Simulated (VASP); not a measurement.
# GW on WS2 (Tungstenite), part 2 of 4

Aim: the quasiparticle gap of WS2 (Tungstenite), and what it costs to get it. The cell has space group P6_3/mmc. The start is a cell from a database of measured crystal structures.

VASP 6.6.1, plane waves and PAW; the level of theory is named at each step.

So far. Step 2 (Ground state): The cell has a gap of 1.05 eV on mesh and path. Spin-orbit coupling is left out, which can shift or reorder these edges. Forces of up to 0.16 eV/Å remain in these settings.

The database entry behind the starting cell differs from later determinations by our own check (an axis about 1.4 % long against later determinations), so it need not match the best structure at ambient conditions.

### 3. Empty bands

Level of this step: PBE, no spin polarisation; plane waves and PAW (W_sv_GW, S_GW) (VASP).

The next step needs empty bands that the ground-state run didn't converge, so the Hamiltonian is diagonalised exactly for NBANDS bands, in a single step. LOPTICS writes the k-derivatives of the orbitals (WAVEDER), which give the long-wavelength limit of the screening.

Contents of INCAR:

```
SYSTEM = WS2
PREC = Accurate
ENCUT = 340
ISMEAR = 0
SIGMA = 0.01
LREAL = .FALSE.
GGA = PE
NBANDS = 184
LASPH = .TRUE.
ALGO = Exact
NELM = 1
LWAVE = .TRUE.
LCHARG = .FALSE.
LOPTICS = .TRUE.
NEDOS = 1000
CSHIFT = 0.1
```

Contents of POSCAR:

```
WS2
1.0
    3.1800000000      0.0000000000      0.0000000000
   -1.5900000000      2.7539607840      0.0000000000
    0.0000000000      0.0000000000     12.5000000000
W S
2 4
Direct
    0.3333333333      0.6666666667      0.2500000000
    0.6666666667      0.3333333333      0.7500000000
    0.3333333333      0.6666666667      0.6250000000
    0.6666666667      0.3333333333      0.1250000000
    0.3333333333      0.6666666667      0.8750000000
    0.6666666667      0.3333333333      0.3750000000
```

Contents of KPOINTS:

```
Automatic mesh
0
Gamma
6 6 2
0 0 0
```

PAW data sets: W_sv_GW and S_GW (PBE family, release 64).

On the command line:

```sh
$ mpirun -np 8 vasp_std
```

Log:

```text
[banner, memory and clock lines left out]
running    8 mpi-ranks, on    1 nodes
 distrk:  each k-point on    8 cores,    1 groups
 distr:  one band on    1 cores,    8 groups

 POSCAR found type information on POSCAR W S
 POSCAR found :  2 types and       6 ions
 [... a notice as in an earlier step ...]

 LDA part: xc-table for (Slater+PW92), standard interpolation
 found WAVECAR, reading the header
  number of bands has changed, file:    32 present:   184
  trying to continue reading WAVECAR, but it might fail
 POSCAR, INCAR and KPOINTS ok, starting setup
 FFT: planning ... GRIDC
 FFT: planning ... GRID_SOFT
 FFT: planning ... GRID
 reading WAVECAR
 random initialization beyond band           32
 the WAVECAR file was read successfully
 initial charge from wavefunction
 entering main loop
       N       E                     dE             d eps       ncg     rms          rms(c)
DIA:   1    -0.513319073066E+02   -0.51332E+02    0.00000E+00     0   0.000E+00
   1 F= -.51331907E+02 E0= -.51331907E+02  d E =-.957513E-62
 writing wavefunctions
 optical routines
 imaginary and real dielectric function
 recalculating local potential from charge density
 direction            1
 direction            2
 direction            3
```

Elapsed: 21 s, on 8 MPI ranks of Intel Xeon 6975P-C (Granite Rapids), shared host; peak memory 2 GiB; 2.3 min of CPU time.

OUTCAR, selected parts (step 3):

```text
 Found     14 irreducible k-points:

   k-points           NKPTS =     14   k-points in BZ     NKDIM =     14   number of bands    NBANDS=    184

   NELECT =      52.0000    total number of electrons

 E-fermi :   7.6101

 k-point     1 :       0.0000    0.0000    0.0000
  band No.  band energies     occupation
    ...
     22       5.2297      2.00000
     23       5.2297      2.00000
     24       5.9234      2.00000
     25       6.4038      2.00000
     26       7.4947      2.00000
     27       9.7386      0.00000
     28       9.7386      0.00000
     29       9.7463      0.00000
     30       9.7463      0.00000
     31       9.8363      0.00000
    ...

 k-point     6 :       0.3333    0.1667    0.0000
  band No.  band energies     occupation
    ...
     22       4.1457      2.00000
     23       4.7694      2.00000
     24       5.0188      2.00000
     25       6.1574      2.00000
     26       6.3025      2.00000
     27       9.1781      0.00000
     28       9.6152      0.00000
     29      10.0499      0.00000
     30      10.1590      0.00000
     31      10.2760      0.00000
    ...

  Total        0.0187938      0.0187938      1.3286229      0.0000000      0.0000000      0.0000000
  in kB        0.2750622      0.2750622     19.4454245      0.0000000      0.0000000      0.0000000
  external PRESSURE =       6.6651829 kB  Pullay stress =       0.0000000 kB

 POSITION                                       TOTAL-FORCE (eV/Angst)
 -----------------------------------------------------------------------------------
     -0.00000      1.83597      3.12500        -0.000000      0.000000      0.000000
      1.59000      0.91799      9.37500        -0.000000      0.000000      0.000000
     -0.00000      1.83597      7.81250         0.000000      0.000000     -0.157893
      1.59000      0.91799      1.56250         0.000000     -0.000000     -0.157893
     -0.00000      1.83597     10.93750         0.000000      0.000000      0.157893
      1.59000      0.91799      4.68750         0.000000      0.000000      0.157893
 -----------------------------------------------------------------------------------
    total drift:                               -0.000000      0.000000     -0.000000

  FREE ENERGIE OF THE ION-ELECTRON SYSTEM (eV)
  ---------------------------------------------------
  free  energy   TOTEN  =       -51.3319073066 eV

  energy  without entropy=      -51.3319073066  energy(sigma->0) =      -51.33190731

 plasma frequency squared (from intraband transitions) (eV^2)
  --------------------------------------------------------------------------------------
       0.000       0.000       0.000
       0.000       0.000      -0.000
       0.000      -0.000       0.000

[... 13 parts as in an earlier step ...]
```

The gap is read on the k-mesh alone, so it is an upper bound where the band edges lie off the mesh.

A gap read on the k-mesh alone can miss the band edges.

This step gave:

* gap on the k-mesh: 1.046 eV
* least direct gap on the k-mesh: 1.736 eV

WAVECAR now holds 184 bands for 52 electrons. Its independent-particle dielectric tensor has xx, yy, zz = 15.4, 15.4, 8.9 on this mesh, which isn't tested for convergence in mesh or bands and lacks local fields.

### 4. G0W0, ENCUTGW 80, bands in the sums 184

This step: G0W0 on PBE, no spin polarisation; plane waves and PAW (W_sv_GW, S_GW) (VASP 6.6.1).

One pass of GW corrects the levels to first order, with G and W from the starting orbitals.

Contents of INCAR:

```
SYSTEM = WS2
PREC = Accurate
ENCUT = 340
ISMEAR = 0
SIGMA = 0.01
LREAL = .FALSE.
GGA = PE
NBANDS = 184
LASPH = .TRUE.
ALGO = EVGW0
NELMGW = 1
ENCUTGW = 80
NOMEGA = 48
PRECFOCK = Fast
NBANDSGW = 40
LWAVE = .FALSE.
LCHARG = .FALSE.
```

POSCAR is that of step 3.

KPOINTS is that of step 3.

On the command line:

```sh
$ mpirun -np 8 vasp_std
```

Log:

```text
[banner, memory and clock lines left out]
running    8 mpi-ranks, on    1 nodes
 distrk:  each k-point on    8 cores,    1 groups
 distr:  one band on    1 cores,    8 groups

 POSCAR found type information on POSCAR W S
 POSCAR found :  2 types and       6 ions
 [... a notice as in an earlier step ...]

|                                                                             |
|           W    W    AA    RRRRR   N    N  II  N    N   GGGG   !!!           |
|           W    W   A  A   R    R  NN   N  II  NN   N  G    G  !!!           |
|           W    W  A    A  R    R  N N  N  II  N N  N  G       !!!           |
|           W WW W  AAAAAA  RRRRR   N  N N  II  N  N N  G  GGG   !            |
|           WW  WW  A    A  R   R   N   NN  II  N   NN  G    G                |
|           W    W  A    A  R    R  N    N  II  N    N   GGGG   !!!           |
|                                                                             |
|     The default for ENCUTGWSOFT is different in this version of VASP.       |
|     please manually set ENCUTGWSOFT =80 in the INCAR file.                  |
|                                                                             |

 LDA part: xc-table for (Slater+PW92), standard interpolation
 found WAVECAR, reading the header
 POSCAR, INCAR and KPOINTS ok, starting setup
 FFT: planning ... GRIDC
 FFT: planning ... GRID_SOFT
 FFT: planning ... GRID
 reading WAVECAR
 the WAVECAR file was read successfully
 initial charge from wavefunction
 available memory per node:     35.14 GB, setting MAXMEM to     35979

 The Fermi energy was updated, please check that it is located mid-gap
 values below the HOMO (VB) or above the LUMO (CB) will cause erroneous energies
 E-fermi :   8.0179

 calculate exact exchange contribution
 the WAVEDER file was read successfully
|                                                                             |
|           W    W    AA    RRRRR   N    N  II  N    N   GGGG   !!!           |
|           W    W   A  A   R    R  NN   N  II  NN   N  G    G  !!!           |
|           W    W  A    A  R    R  N N  N  II  N N  N  G       !!!           |
|           W WW W  AAAAAA  RRRRR   N  N N  II  N  N N  G  GGG   !            |
|           WW  WW  A    A  R   R   N   NN  II  N   NN  G    G                |
|           W    W  A    A  R    R  N    N  II  N    N   GGGG   !!!           |
|                                                                             |
|     Automatic setting of frequency mesh for GW failed. Frequency mesh       |
|     properly not suitable for determining QP energies. Consider             |
|     increasing number of kpoints.                                           |
|                                                                             |

energies w=
    0.000    0.000    1.120    0.000    2.235    0.000    3.342    0.000
    4.435    0.000    5.513    0.000    6.572    0.000    7.613    0.000
    8.634    0.000    9.636    0.000   10.620    0.000   11.588    0.000
   12.543    0.000   13.486    0.000   14.421    0.000   15.351    0.000
   16.280    0.000   17.212    0.000   18.150    0.000   19.099    0.000
   20.065    0.000   21.052    0.000   22.067    0.000   23.116    0.000
   24.207    0.000   25.348    0.000   26.549    0.000   27.823    0.000
   29.185    0.000   30.649    0.000   32.237    0.000   33.975    0.000
   35.892    0.000   38.031    0.000   40.442    0.000   43.192    0.000
   46.368    0.000   50.095    0.000   54.538    0.000   59.940    0.000
   66.661    0.000   75.259    0.000   86.648    0.000  102.440    0.000
  125.761    0.000  163.570    0.000  235.155    0.000  421.149    0.000
 responsefunction array rank=     192
 LDA part: xc-table for (Slater+PW92), standard interpolation

 min. memory requirement per mpi rank    208.2 MB, per node   1665.9 MB

 allocating   6 responsefunctions rank=   192
 shmem allocating  48 responsefunctions rank=   192
 response function shared by NCSHMEM nodes    1
 Doing            6  frequencies on each core in blocks of           48
NQ=   1    0.0000    0.0000    0.0000,
|.........|.........|.........|.........|.........|.........|.........|.........
 performed        797000 updates of chi_q(r,r)
[... 39 lines left out ...]
 performed      13743000 updates of chi_q(r,r)
 total number of BLAS operations       3503.35 Gflops
NQ=  12    0.1667    0.1667    0.5000,
|.........|.........|.........|.........|.........|.........|.........|.........
 performed      15217000 updates of chi_q(r,r)
 total number of BLAS operations       3844.31 Gflops
NQ=  13    0.3333    0.1667    0.5000,
|.........|.........|.........|.........|.........|.........|.........|.........
 performed      16868000 updates of chi_q(r,r)
 total number of BLAS operations       4253.54 Gflops
NQ=  14    0.3333    0.3333    0.5000,
|.........|.........|.........|.........|.........|.........|.........|.........
 performed      17812000 updates of chi_q(r,r)
 total number of BLAS operations       4466.87 Gflops
 resolving degeneracies of screened two electron integrals

 calculate QP shifts <psi_nk| G(iteration)W_0 |psi_nk>: iteration 1
 entering main loop
```

It took 4.7 min on 8 MPI ranks; peak memory 2.1 GiB; 32 min of CPU time.

Parts of OUTCAR (step 4):

```text
 Found     14 irreducible k-points:

   k-points           NKPTS =     14   k-points in BZ     NKDIM =     72   number of bands    NBANDS=    184

   NELECT =      52.0000    total number of electrons

 E-fermi :   8.0179

 QP shifts <psi_nk| G(iteration)W_0 |psi_nk>: iteration 1
 for sc-GW calculations column KS-energies equals QP-energies in previous step
 and V_xc(KS)=  KS-energies - (<T + V_ion + V_H > + <T+V_H+V_ion>^1  + <V_x>^1)
 k-point   1 :       0.0000    0.0000    0.0000
  band No.  KS-energies  QP-energies   sigma(KS)   V_xc(KS)     V^pw_x(r,r')   Z            occupation Imag(sigma)
    ...
     23       5.2297       5.1627     -15.2634     -15.1770     -17.1534       0.7750       2.0000       0.2828
     24       5.9234       5.6579     -14.0406     -13.6979     -16.2995       0.7749       2.0000       0.3038
     25       6.4038       6.3447     -14.1067     -14.0306     -15.2612       0.7781       2.0000       0.2210
     26       7.4947       7.5948     -15.0602     -15.1895     -15.8722       0.7747       2.0000       0.1535
     27       9.7386      10.5681     -13.8566     -14.9206     -10.2770       0.7795       0.0000      -0.3170
     28       9.7386      10.5681     -13.8566     -14.9206     -10.2770       0.7795       0.0000      -0.3170
     29       9.7463      10.5697     -13.7920     -14.8480     -10.1997       0.7797       0.0000      -0.3179
     30       9.7463      10.5697     -13.7920     -14.8480     -10.1997       0.7797       0.0000      -0.3179
    ...

 k-point   2 :       0.1667    0.0000    0.0000
  band No.  KS-energies  QP-energies   sigma(KS)   V_xc(KS)     V^pw_x(r,r')   Z            occupation Imag(sigma)
    ...
     23       5.1779       4.8979     -13.9545     -13.5935     -16.2405       0.7756       2.0000       0.3219
     24       6.0061       5.7653     -14.0656     -13.7550     -16.2967       0.7754       2.0000       0.2960
     25       6.3222       6.2895     -14.4662     -14.4241     -15.7451       0.7761       2.0000       0.2321
     26       6.6874       6.7119     -14.7306     -14.7622     -15.8822       0.7754       2.0000       0.2049
     27       9.0678       9.7247     -13.3179     -14.1591      -9.9783       0.7810       0.0000      -0.2884
     28       9.4895      10.2366     -13.9283     -14.8913     -10.5797       0.7758       0.0000      -0.3095
     29       9.5979      10.4128     -13.7861     -14.8263     -10.0709       0.7835       0.0000      -0.3173
     30       9.6812      10.4570     -14.1030     -15.1044     -10.6512       0.7748       0.0000      -0.3286
    ...

 k-point   3 :       0.3333    0.0000    0.0000
  band No.  KS-energies  QP-energies   sigma(KS)   V_xc(KS)     V^pw_x(r,r')   Z            occupation Imag(sigma)
    ...
     23       5.2324       4.9494     -14.1230     -13.7550     -16.6035       0.7690       2.0000       0.3514
     24       5.2631       5.0870     -14.6437     -14.4162     -16.8770       0.7741       2.0000       0.3134
     25       5.5265       5.4118     -14.0408     -13.8935     -15.6087       0.7788       2.0000       0.2840
     26       5.7713       5.6895     -14.3374     -14.2322     -15.8772       0.7774       2.0000       0.2702
     27       9.1786       9.8621     -13.6738     -14.5509     -10.1165       0.7794       0.0000      -0.3110
     28       9.3599      10.1669     -14.7312     -15.7739     -11.1164       0.7740       0.0000      -0.3284
     29       9.4945      10.3165     -14.8468     -15.9106     -11.1879       0.7727       0.0000      -0.3390
     30       9.8899      10.6827     -14.3267     -15.3488     -10.5788       0.7757       0.0000      -0.3630
    ...

[... 8 parts as in an earlier step ...]

[... 5 further parts left out ...]
```

Numbers from this step:

```yaml
quasiparticle_gap_on_the_mesh: 1.546 eV
smallest_direct_quasiparticle_gap_on_the_mesh: 2.395 eV
gap_of_the_starting_orbitals_on_the_mesh: 1.046 eV
```

GW takes the gap from 1.046 to 1.546 eV. Spin-orbit coupling is left out. The value holds for 184 bands, ENCUTGW = 80 eV and this mesh, and isn't shown to be converged in them. VASP warns that the automatic setting of its frequency mesh failed and advises more k points, so the value is in doubt.

### 5. Empty bands

This step: PBE, no spin polarisation; plane waves and PAW (W_sv_GW, S_GW) (VASP 6.6.1).

The empty bands are made again, for the run that follows.

Contents of INCAR:

```
SYSTEM = WS2
PREC = Accurate
ENCUT = 340
ISMEAR = 0
SIGMA = 0.01
LREAL = .FALSE.
GGA = PE
NBANDS = 288
LASPH = .TRUE.
ALGO = Exact
NELM = 1
LWAVE = .TRUE.
LCHARG = .FALSE.
LOPTICS = .TRUE.
NEDOS = 1000
CSHIFT = 0.1
```

POSCAR is that of step 4.

KPOINTS is that of step 4.

On the command line:

```sh
$ mpirun -np 8 vasp_std
```

Log:

```text
[banner, memory and clock lines left out]
running    8 mpi-ranks, on    1 nodes
[...]
[... a notice as in an earlier step ...]

 LDA part: xc-table for (Slater+PW92), standard interpolation
 found WAVECAR, reading the header
  number of bands has changed, file:    32 present:   288
  trying to continue reading WAVECAR, but it might fail
 POSCAR, INCAR and KPOINTS ok, starting setup
[...]
reading WAVECAR
 random initialization beyond band           32
 the WAVECAR file was read successfully
 initial charge from wavefunction
 entering main loop
       N       E                     dE             d eps       ncg     rms          rms(c)
DIA:   1    -0.513319073065E+02   -0.51332E+02    0.00000E+00     0   0.000E+00
   1 F= -.51331907E+02 E0= -.51331907E+02  d E =-.100158-135
 writing wavefunctions
 optical routines
 imaginary and real dielectric function
 recalculating local potential from charge density
 direction            1
 direction            2
 direction            3
```

It took 16 s on 8 MPI ranks; peak memory 2 GiB.

Parts of OUTCAR (step 5):

```text
  Total        0.0187938      0.0187938      1.3286229      0.0000000      0.0000000      0.0000000
  in kB        0.2750617      0.2750617     19.4454239      0.0000000      0.0000000      0.0000000
  external PRESSURE =       6.6651824 kB  Pullay stress =       0.0000000 kB

 POSITION                                       TOTAL-FORCE (eV/Angst)
 -----------------------------------------------------------------------------------
     -0.00000      1.83597      3.12500         0.000000     -0.000000      0.000000
      1.59000      0.91799      9.37500        -0.000000      0.000000      0.000000
     -0.00000      1.83597      7.81250         0.000000      0.000000     -0.157893
      1.59000      0.91799      1.56250         0.000000      0.000000     -0.157893
     -0.00000      1.83597     10.93750        -0.000000     -0.000000      0.157893
      1.59000      0.91799      4.68750         0.000000     -0.000000      0.157893
 -----------------------------------------------------------------------------------
    total drift:                               -0.000000      0.000000     -0.000000

  FREE ENERGIE OF THE ION-ELECTRON SYSTEM (eV)
  ---------------------------------------------------
  free  energy   TOTEN  =       -51.3319073065 eV

  energy  without entropy=      -51.3319073065  energy(sigma->0) =      -51.33190731

[... 1 part as in an earlier step ...]

[... 2 further parts left out ...]
[key lines of the parts left out:]
E-fermi :   7.6689
```

WAVECAR now holds 288 bands for 52 electrons.

### Going back to the frequency grid

The log of the run of step 4 flags a fault:

```text
|     Automatic setting of frequency mesh for GW failed. Frequency mesh       |
|     properly not suitable for determining QP energies. Consider             |
|     increasing number of kpoints.                                           |
```

The input set NOMEGA = 48 and nothing else about the grid, which reaches 421 eV with a spacing of 0.98 eV near 10 eV. Its first step, 1.12 eV, is too large beside a starting gap of 1.05 eV. The warning suggests more k points, but the grid itself can be refined on the same mesh. Unless CSHIFT is set, fewer frequencies also mean a wider broadening of the response, and a wide broadening shifts the quasiparticle levels.

The cure is more frequencies, with the end of the grid's dense part (OMEGAMAX) set by hand. CSHIFT is fixed as well, or the broadening would change with every grid. After a fresh ground state and empty bands, the GW step runs with these changes:

```diff
-NOMEGA = 48
+NOMEGA = 384
+MAXMEM = 1400
+OMEGAMAX = 30
+CSHIFT = 0.2
```

MAXMEM only caps each rank's memory. Started by `mpirun -np 8 vasp_std`, it gives these band edges in OUTCAR:

```text
 k-point   1 :       0.0000    0.0000    0.0000
  band No.  KS-energies  QP-energies   sigma(KS)   V_xc(KS)     V^pw_x(r,r')   Z            occupation Imag(sigma)
    ...
     26       7.4947       7.6382     -15.0011     -15.1895     -15.8722       0.7616       2.0000       0.0179
    ...
 k-point   5 :       0.1667    0.1667    0.0000
  band No.  KS-energies  QP-energies   sigma(KS)   V_xc(KS)     V^pw_x(r,r')   Z            occupation Imag(sigma)
    ...
     27       8.5412       9.0140     -13.2206     -13.8346      -9.8714       0.7700       0.0000      -0.0331
```

One finer run alone wouldn't show convergence, so it is part of a series:

| run | NOMEGA | OMEGAMAX (eV) | CSHIFT (eV) | spacing near 10 eV (eV) | grid warning | gap (eV) | wall time |
| --- | --- | --- | --- | --- | --- | --- | --- |
| first run | 48 | default | default | 0.98 | yes | 1.546 | 4.7 min |
| the same again | 48 | default | default | 0.98 | yes | 1.546 | 5.4 min |
| test | 192 | 30 | 0.4 | 0.31 | no | 1.391 | 5.4 min |
| test | 192 | 30 | 0.2 | 0.31 | no | 1.380 | 5.4 min |
| rerun | 384 | 30 | 0.2 | 0.15 | no | 1.376 | 4.7 min |

Doubling the grid from 192 to 384 points moves the gap by 5 meV, and the warning is gone. Halving the broadening from 0.4 to 0.2 eV moves it by 11 meV. That leaves about 0.02 eV of doubt from the frequency integration. Differences are taken before rounding. The first run was on 8 MPI ranks of Intel Xeon 6975P-C (Granite Rapids), shared host. The new runs used another build of VASP 6.6.1, on 8 MPI ranks of AMD EPYC (Zen 3) in a virtual machine, shared host.

The quasiparticle gap on this mesh is 1.38 eV, not 1.55 eV: the first grid put it 0.17 eV (12 %) too high. The GW correction to the starting gap is +0.33 eV in place of +0.50 eV. The smallest direct gap goes from 2.40 to 2.23 eV. Anything else that rests on VASP's first quasiparticle levels still carries the first grid's error. Convergence in the bands, the response cutoff and the k mesh is a separate matter, which this test doesn't settle.

(Part 2 of 4 ends here.)

[Lines on the potential files, build, host, timing and source positions are cut from VASP's logs without a mark.]

[Logs are printed without paths, hosts, clocks, repeated set-up lines and the standing remarks that a program may print on its own settings, such as how far it seeks lower states.]

[Hosts, paths, dates, database ids (printed as entryN), source tags and the programs' standing remarks are cut or masked in the printed files.]

[Pressures printed for these runs are not shown converged in the cutoff: they can be off by several GPa and have the wrong sign.]

[In band tables of VASP the shares of atoms and orbitals are scaled to a sum of 1 inside the atoms' spheres.]
